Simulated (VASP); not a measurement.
# Al8H in VASP: further runs

Runs on Al8H. Level: PBE. Tasks: relaxation of the atoms.

All numbers are computed with VASP 6.6.1; they aren't measurements. Logs are shortened: lines on timing, memory, paths and dates and some standing lists are left out, and cuts for length are marked.

### 1 The cell of the first run

The cell holds a slab with vacuum, 9 atoms: a = 2.854 Å, b = 2.854 Å, c = 31.975 Å, α = 90.00°, β = 90.00°, γ = 120.00°.

### 2 Relaxation of the atoms, PBE

Input file INCAR:

```
SYSTEM = Al8H
PREC = Accurate
ENCUT = 520
EDIFF = 1E-7
ISMEAR = 0
SIGMA = 0.1
LREAL = .FALSE.
LASPH = .TRUE.
NELM = 100
ALGO = Normal
ISIF = 2
LWAVE = .FALSE.
LCHARG = .FALSE.
LDIPOL = .TRUE.
IDIPOL = 3
DIPOL = 0.5 0.5 0.407
GGA = PE
IBRION = 2
NSW = 50
EDIFFG = -0.025
```

Input file KPOINTS:

```
regular mesh
0
G
  9 9 1
  0 0 0
```

Input file POSCAR:

```
Al8H
1.0
    2.8535431553      0.0000000000      0.0000000000
   -1.4267715776      2.4712408633      0.0000000000
    0.0000000000      0.0000000000     31.9749291745
Al H
8 1
Selective dynamics
Direct
    0.3333333333      0.6666666667      0.1250980097  F F F
    0.0000000000      0.0000000000      0.1984481219  F F F
    0.6666666667      0.3333333333      0.2717982342  F F F
    0.0000000000      0.0000000000      0.3451483464  F F F
    0.3333333333      0.6666666667      0.4179223923  F F F
    0.0000000000      0.0000000000      0.4916598226  F F F
    0.6666666667      0.3333333333      0.5654146322  F F F
    0.0000000000      0.0000000000      0.6403432221  T T T
    0.3333333333      0.6666666667      0.6076950283  F F T
```

Potentials or basis: VASP PAW PBE potentials, release 64 (Al, H).

The run is started by

```
$ cat potpaw_PBE.64/Al/POTCAR potpaw_PBE.64/H/POTCAR > POTCAR
$ mpirun -np 1 vasp_std > vasp.out
```

OUTCAR:

```text
SYSTEM = Al8H
   PREC = Accurate
   ENCUT = 520
   EDIFF = 1E-7
   ISMEAR = 0
   LREAL = .FALSE.
   LASPH = .TRUE.
   NELM = 100
   ISIF = 2
   GGA = PE
   IBRION = 2
   NSW = 50
   EDIFFG = -0.025

 ion  position               nearest neighbor table
   1  0.333  0.667  0.125-   2 2.87   2 2.87   2 2.87
   2  0.000  0.000  0.198-   1 2.87   1 2.87   1 2.87   3 2.87   3 2.87   3 2.87
   3  0.667  0.333  0.272-   4 2.87   4 2.87   4 2.87   2 2.87   2 2.87   2 2.87
   4  0.000  0.000  0.345-   5 2.85   5 2.85   5 2.85   3 2.87   3 2.87   3 2.87
   5  0.333  0.667  0.418-   4 2.85   4 2.85   4 2.85   6 2.88   6 2.88   6 2.88
   6  0.000  0.000  0.492-   5 2.88   5 2.88   5 2.88   7 2.88   7 2.88   7 2.88
   7  0.667  0.333  0.565-   6 2.88   6 2.88   6 2.88   8 2.91   8 2.91   8 2.91
   8  0.000  0.000  0.640-   9 1.95   9 1.95   9 1.95   7 2.91   7 2.91   7 2.91
   9  0.333  0.667  0.608-   8 1.95   8 1.95   8 1.95

  LATTYP: Found a hexagonal cell.
 ALAT       =     2.8535431553
 C/A-ratio  =    11.2053427736

  Lattice vectors:

 A1 = (   2.8535431553,   0.0000000000,   0.0000000000)
 A2 = (  -1.4267715776,   2.4712408633,   0.0000000000)
 A3 = (   0.0000000000,   0.0000000000,  31.9749291745)

Analysis of symmetry for initial positions (statically):
=====================================================================
 Subroutine PRICEL returns:
 Original cell was already a primitive cell.

 Routine SETGRP: Setting up the symmetry group for a
 hexagonal supercell.

 Subroutine GETGRP returns: Found  6 space group operations
 (whereof  6 operations were pure point group operations)
 out of a pool of 24 trial point group operations.

The static configuration has the point symmetry C_3v.

Analysis of symmetry for dynamics (positions and initial velocities):
=====================================================================
 Subroutine PRICEL returns:
 Original cell was already a primitive cell.

 Routine SETGRP: Setting up the symmetry group for a
 hexagonal supercell.

 Subroutine GETGRP returns: Found  6 space group operations
 (whereof  6 operations were pure point group operations)
 out of a pool of 24 trial point group operations.

The dynamic configuration has the point symmetry C_3v.

Analysis of constrained symmetry for selective dynamics:
=====================================================================
 Subroutine PRICEL returns:
 Original cell was already a primitive cell.

 Routine SETGRP: Setting up the symmetry group for a
 hexagonal supercell.

 Subroutine GETGRP returns: Found  6 space group operations
 (whereof  6 operations were pure point group operations)
 out of a pool of 24 trial point group operations.

The constrained configuration has the point symmetry C_3v.

 Subroutine INISYM returns: Found  6 space group operations
 (whereof  6 operations are pure point group operations),
 and found     1 'primitive' translations

----------------------------------------------------------------------------------------

                                     Primitive cell

  volume of cell :     225.4806

  direct lattice vectors                    reciprocal lattice vectors
     2.853543155  0.000000000  0.000000000     0.350441520  0.202327506  0.000000000
    -1.426771578  2.471240863  0.000000000     0.000000000  0.404655012  0.000000000
     0.000000000  0.000000000 31.974929175     0.000000000  0.000000000  0.031274502

  length of vectors
     2.853543155  2.853543155 31.974929175     0.404655012  0.404655012  0.031274502

  position of ions in fractional coordinates (direct lattice)
     0.333333333  0.666666667  0.125098010
     0.000000000  0.000000000  0.198448122
     0.666666667  0.333333333  0.271798234
     0.000000000  0.000000000  0.345148346
     0.333333333  0.666666667  0.417922392
     0.000000000  0.000000000  0.491659823
[... 51 lines left out ...]
  0.333333  0.111111  0.000000     12.000000
  0.444444  0.111111  0.000000      6.000000
  0.222222  0.222222  0.000000      6.000000
  0.333333  0.222222  0.000000     12.000000
  0.333333  0.333333  0.000000      2.000000
   k-points           NKPTS =     12   k-points in BZ     NKDIM =     12   number of bands    NBANDS=     17
   number of dos      NEDOS =    301   number of ions     NIONS =      9
   total plane-waves  NPLWV = 138240
   dimension x,y,z NGX =    24 NGY =   24 NGZ =  240
   dimension x,y,z NGXF=    48 NGYF=   48 NGZF=  480
   ions per type =               8   1
   NGX,Y,Z   is equivalent  to a cutoff of  13.98, 13.98, 12.48 a.u.
   NGXF,Y,Z  is equivalent  to a cutoff of  27.96, 27.96, 24.96 a.u.
 SYSTEM =  Al8H
   PREC   = accura    normal or accurate (medium, high low for compatibility)
   ISTART =      0    job   : 0-new  1-cont  2-samecut
   ICHARG =      2    charge: 1-file 2-atom 10-const
   ISPIN  =      1    spin polarized calculation?
   LNONCOLLINEAR =      F non collinear calculations
   LSORBIT =      F    spin-orbit coupling
   LASPH  =      T    aspherical Exc in radial PAW
   ENCUT  =  520.0 eV  38.22 Ry    6.18 a.u.   5.31  5.31 59.45*2*pi/ulx,y,z
   NELM   =    100;   NELMIN=  2; NELMDL= -5     # of ELM steps
   EDIFF  = 0.1E-06   stopping-criterion for ELM
   LREAL  =      F    real-space projection
   EDIFFG = -.3E-01   stopping-criterion for IOM
   NSW    =     50    number of steps for IOM
   IBRION =      2    ionic relax: 0-MD 1-quasi-New 2-CG
   NFREE  =      1    steps in history (QN), initial steepest desc. (CG)
   ISIF   =      2    stress and relaxation
   ISYM   =      2    0-nonsym 1-usesym 2-fastsym
   POTIM  = 0.5000    time-step for ionic-motion
   TEBEG  =    0.0;   TEEND  =   0.0 temperature during run
   PSTRESS=    0.0 pullay stress
   NELECT =      25.0000    total number of electrons
   NUPDOWN=      -1.0000    fix difference up-down
   EMIN   =  10.00;   EMAX   =-10.00  energy-range for DOS
   EFERMI =   0.00;   METHOD = LEGACY
   ISMEAR =     0;   SIGMA  =   0.10  broadening in eV -4-tet -1-fermi 0-gaus
   EFERMI_NEDOS =   21; number of points for ismear=-14 and -15
   IALGO  =     38    algorithm
   IMIX   =      4    mixing-type and parameters
     AMIX     =   0.40;   BMIX     =  1.00
     AMIX_MAG =   1.60;   BMIX_MAG =  1.00
  volume/ion in A,a.u.               =      25.05       169.07
  Fermi-wavevector in a.u.,A,eV,Ry     =   0.786475  1.486223  8.415795  0.618544
  Thomas-Fermi vector in A             =   1.891021
   LORBIT       =      0    0 simple, 1 ext, 2 COOP (PROOUT), +10 PAW based schemes
   GGA     = PE    functional components
   LHFCALC =     F    Hartree Fock is set to
   AEXX    =    0.0000 exact exchange contribution
   IVDW    =     0    specifies the selected vdW correction
   LEPSILON=     F    determine dielectric tensor
   LRPA    =     F    only Hartree local field effects (RPA)
 conjugate gradient relaxation of ions
 non-spin polarized calculation
 Gauss-broadening in eV      SIGMA  =   0.10
  energy-cutoff  :      520.00
  volume of cell :      225.48
 maximum number of plane-waves:      6109
 NGX is ok and might be reduce to    24
   NGX = 11   NGY = 11   NGZ =119

--------------------------------------- Ionic step        1  -------------------------------------------

 number of electron      25.0000000 magnetization

 Free energy of the ion-electron system (eV)
  ---------------------------------------------------
  ext. energy  EPLUGINS =         0.00000000
  ---------------------------------------------------
  free energy    TOTEN  =       -31.68828174 eV

  energy without entropy =      -31.66201648  energy(sigma->0) =      -31.67514911

------------------------ aborting loop because EDIFF is reached ----------------------------------------

  FORCE on cell =-STRESS in cart. coord.  units (eV):
  Direction    XX          YY          ZZ          XY          YZ          ZX
  --------------------------------------------------------------------------------------
  -------------------------------------------------------------------------------------
  Total       -0.9796185     -0.9796185      2.4612013     -0.0000000      0.0000000      0.0000000
  in kB       -6.9607890     -6.9607890     17.4883407     -0.0000000      0.0000000      0.0000000
  external PRESSURE =       1.1889209 kB  Pullay stress =       0.0000000 kB
[... 110 lines left out ...]
  FREE ENERGIE OF THE ION-ELECTRON SYSTEM (eV)
  ---------------------------------------------------
  free  energy   TOTEN  =       -31.8012980240 eV

  energy  without entropy=      -31.7774113507  energy(sigma->0) =      -31.78935469

 vacuum level on the upper side and lower side of the slab       (xc-potential included)        -0.207         0.007

[... ionic steps 4 to 8 ...]

--------------------------------------- Ionic step        9  -------------------------------------------

 number of electron      24.9999999 magnetization

------------------------ aborting loop because EDIFF is reached ----------------------------------------
[... 75 lines left out ...]
  FREE ENERGIE OF THE ION-ELECTRON SYSTEM (eV)
  ---------------------------------------------------
  free  energy   TOTEN  =       -31.8205798608 eV

  energy  without entropy=      -31.7951485841  energy(sigma->0) =      -31.80786422

 dipolmoment           0.000000      0.000000      0.004489 electrons x Angstroem

--------------------------------------- Ionic step       11  -------------------------------------------

 number of electron      25.0000000 magnetization

 dipolmoment           0.000000      0.000000     -0.005168 electrons x Angstroem

 Free energy of the ion-electron system (eV)
  ---------------------------------------------------
  ext. energy  EPLUGINS =         0.00000000
  ---------------------------------------------------
  free energy    TOTEN  =       -31.82158553 eV

  energy without entropy =      -31.79868977  energy(sigma->0) =      -31.81013765

 E-fermi :   3.1840     XC(G=0):  -6.6893

 val. band max:        3.1806318095   @ k =   0.3333   0.0000   0.0000
 cond. band min:       3.2496377032   @ k =   0.4444   0.0000   0.0000
 fundamental gap:      0.0690058937
 Fermi energy:         3.1839722272

 k-point     1 :       0.0000    0.0000    0.0000
  band No.  band energies     occupation
      1      -8.4383      2.00000
      2      -7.8173      2.00000
      3      -7.3519      2.00000
      4      -6.6871      2.00000
      5      -5.8162      2.00000
      6      -4.7936      2.00000
[... 219 lines left out ...]
      6       0.3106      2.00000
[... 9 lines left out ...]
     16       2.7766      2.00000
     17       2.8199      2.00000

------------------------ aborting loop because EDIFF is reached ----------------------------------------

 vacuum level on the upper side and lower side of the slab       (xc-potential included)        -0.211        -0.100

  FORCE on cell =-STRESS in cart. coord.  units (eV):
  Direction    XX          YY          ZZ          XY          YZ          ZX
  --------------------------------------------------------------------------------------
  -------------------------------------------------------------------------------------
  Total       -1.9201242     -1.9201242      0.4159305     -0.0000000      0.0000000      0.0000000
  in kB      -13.6436570    -13.6436570      2.9554406     -0.0000000      0.0000000      0.0000000
  external PRESSURE =      -8.1106245 kB  Pullay stress =       0.0000000 kB
[... 24 lines left out ...]
  FREE ENERGIE OF THE ION-ELECTRON SYSTEM (eV)
  ---------------------------------------------------
  free  energy   TOTEN  =       -31.8215855348 eV

  energy  without entropy=      -31.7986897726  energy(sigma->0) =      -31.81013765

 reached required accuracy - stopping structural energy minimisation

 vacuum level on the upper side and lower side of the slab         7.006         7.116
```

Run time: 15 min. Hardware: 1 thread of Intel Xeon Platinum 8259CL at 2.50GHz (Skylake/Cascade Lake), shared host; peak memory 0.39 GiB.

Results:

```yaml
Free_energy: -31.8216 eV
Energy_gained_by_relaxing: 14.8 meV/atom
Ionic_steps: 11
```

The path:
| step | energy change (eV) | largest force on free atoms (eV/Å) | pressure (GPa) |
| --- | --- | --- | --- |
| 1 | 0.0000 | 0.9012 | 0.12 |
| 2 | -0.0385 | 0.7913 | -0.04 |
| 3 | -0.1130 | 0.3232 | -0.47 |
| 4 | -0.1135 | 0.1994 | -1.02 |
| 5 | -0.1291 | 0.0656 | -0.85 |
| 6 | -0.1306 | 0.0410 | -0.75 |
| 7 | -0.1307 | 0.0431 | -0.77 |
| 8 | -0.1309 | 0.0417 | -0.77 |
| 9 | -0.1314 | 0.0376 | -0.78 |
| 10 | -0.1323 | 0.0300 | -0.79 |
| 11 | -0.1333 | 0.0180 | -0.81 |

Final structure:
```
CELL_PARAMETERS angstrom
2.85354 0.00000 0.00000
-1.42677 2.47124 0.00000
0.00000 0.00000 31.97493
ATOMIC_POSITIONS crystal
Al 0.33333 0.66667 0.12510
Al 0.00000 0.00000 0.19845
Al 0.66667 0.33333 0.27180
Al 0.00000 0.00000 0.34515
Al 0.33333 0.66667 0.41792
Al 0.00000 0.00000 0.49166
Al 0.66667 0.33333 0.56541
Al 0.00000 0.00000 0.65029
H 0.33333 0.66667 0.60876
```

Caveat: the highest band isn't always empty, so the run may have too few bands.

### 3 Relaxation of the atoms, PBE

Input file INCAR:

```
ALGO = Normal
DIPOL = 0.5 0.5 0.407
EDIFF = 1E-6
EDIFFG = -0.025
ENCUT = 520
GGA = PE
IBRION = 2
IDIPOL = 3
ISIF = 2
ISMEAR = 0
LASPH = True
LCHARG = False
LDIPOL = True
LREAL = False
LWAVE = False
NELM = 100
NSW = 50
PREC = Accurate
SIGMA = 0.1
```

Input file KPOINTS:

```
k-points
0
Gamma
  9 9 1
```

POSCAR: that of step 2 with these lines changed.

```diff
@@ -17,2 +17,2 @@
     0.0000000000      0.0000000000      0.6403432221  T T T
-    0.3333333333      0.6666666667      0.6076950283  F F T
+    0.6666666667      0.3333333333      0.6108224786  F F T
```

Potentials or basis: VASP PAW PBE potentials, release 64 (Al, H).

The run is started by

```
$ cat potpaw_PBE.64/Al/POTCAR potpaw_PBE.64/H/POTCAR > POTCAR
$ mpirun -np 1 vasp_std > vasp.out
```

Wall time 16 min (1 thread of Intel Xeon Platinum 8259CL at 2.50GHz (Skylake/Cascade Lake), shared host); peak memory 0.39 GiB.

It converged, with:

```yaml
Free_energy: -31.9104 eV
Energy_gained_by_relaxing: 76.2 meV/atom
Ionic_steps: 12
```

The path:
```tsv
step	energy change (eV)	largest force on free atoms (eV/Å)	pressure (GPa)
1	0.0000	3.1852	1.40
2	-0.3275	0.9159	0.81
3	-0.3870	0.9822	0.64
4	-0.3866	1.0959	0.48
5	-0.4019	1.0507	0.53
6	-0.4663	0.9065	0.32
7	-0.5976	0.4823	-0.11
8	-0.6705	0.0851	-0.78
9	-0.6847	0.0859	-0.81
10	-0.6842	0.0898	-0.78
11	-0.6853	0.0548	-0.80
12	-0.6859	0.0057	-0.84
```

Final structure:
```yaml
crystal:
  lattice:
    - [2.85354, 0.00000, 0.00000]
    - [-1.42677, 2.47124, 0.00000]
    - [0.00000, 0.00000, 31.97493]
  atoms:
    - { symbol: Al, position: [0.33333, 0.66667, 0.12510] }
    - { symbol: Al, position: [0.00000, 0.00000, 0.19845] }
    - { symbol: Al, position: [0.66667, 0.33333, 0.27180] }
    - { symbol: Al, position: [0.00000, 0.00000, 0.34515] }
    - { symbol: Al, position: [0.33333, 0.66667, 0.41792] }
    - { symbol: Al, position: [0.00000, 0.00000, 0.49166] }
    - { symbol: Al, position: [0.66667, 0.33333, 0.56541] }
    - { symbol: Al, position: [0.00000, 0.00000, 0.66238] }
    - { symbol: H, position: [0.66667, 0.33333, 0.62365] }
```

Levels at points of the mesh, in eV from the Fermi level:
```
           k point  band 8  band 9  band 10  band 11  band 12  band 13  band 14  band 15
(0.00, 0.00, 0.00)   -5.69   -4.55    -3.20    -1.58     0.16     1.75     2.89     3.58
```

Caveat: the highest band isn't always empty, so the run may have too few bands.

Checking the settings:

There is a warning in the output of the VASP runs behind these results:

```
Your highest band is occupied at some k-points! Unless you are
performing a calculation for an insulator or semiconductor, without
unoccupied bands, you have included TOO FEW BANDS!! Please increase
the parameter NBANDS in file INCAR to ensure that the highest band
is unoccupied at all k-points. It is always recommended to include
a few unoccupied bands to accelerate the convergence of
molecular-dynamics runs (even for insulators or semiconductors),
since the presence of unoccupied bands improves wavefunction
prediction and helps to suppress 'band-crossings'.
```

With so few bands the highest one wasn't always empty. A run without an empty band can't tell whether further states should be occupied, and if they should, its results are off.

The runs in the next table were repeated with the change shown and all else as before. The warning no longer appears.

| run | change | quantity | first run | second run |
| --- | --- | --- | --- | --- |
| Al8H, PBE, 9×9×1 mesh, EDIFF 1e-06 | NBANDS default → 24 | energy per atom, σ → 0 (eV) | -3.5441 | -3.5449 |
| Al8H, PBE, 9×9×1 mesh, EDIFF 1e-07 | NBANDS default → 24 | pressure (GPa) | -0.81 | -0.77 |

The values in the table hardly move, which could only be known by checking.

All runs used VASP 6.6.1, the later ones in a build with local bug fixes. The second runs took 11 min to 14 min each on one core of an Intel Xeon, on a shared host.
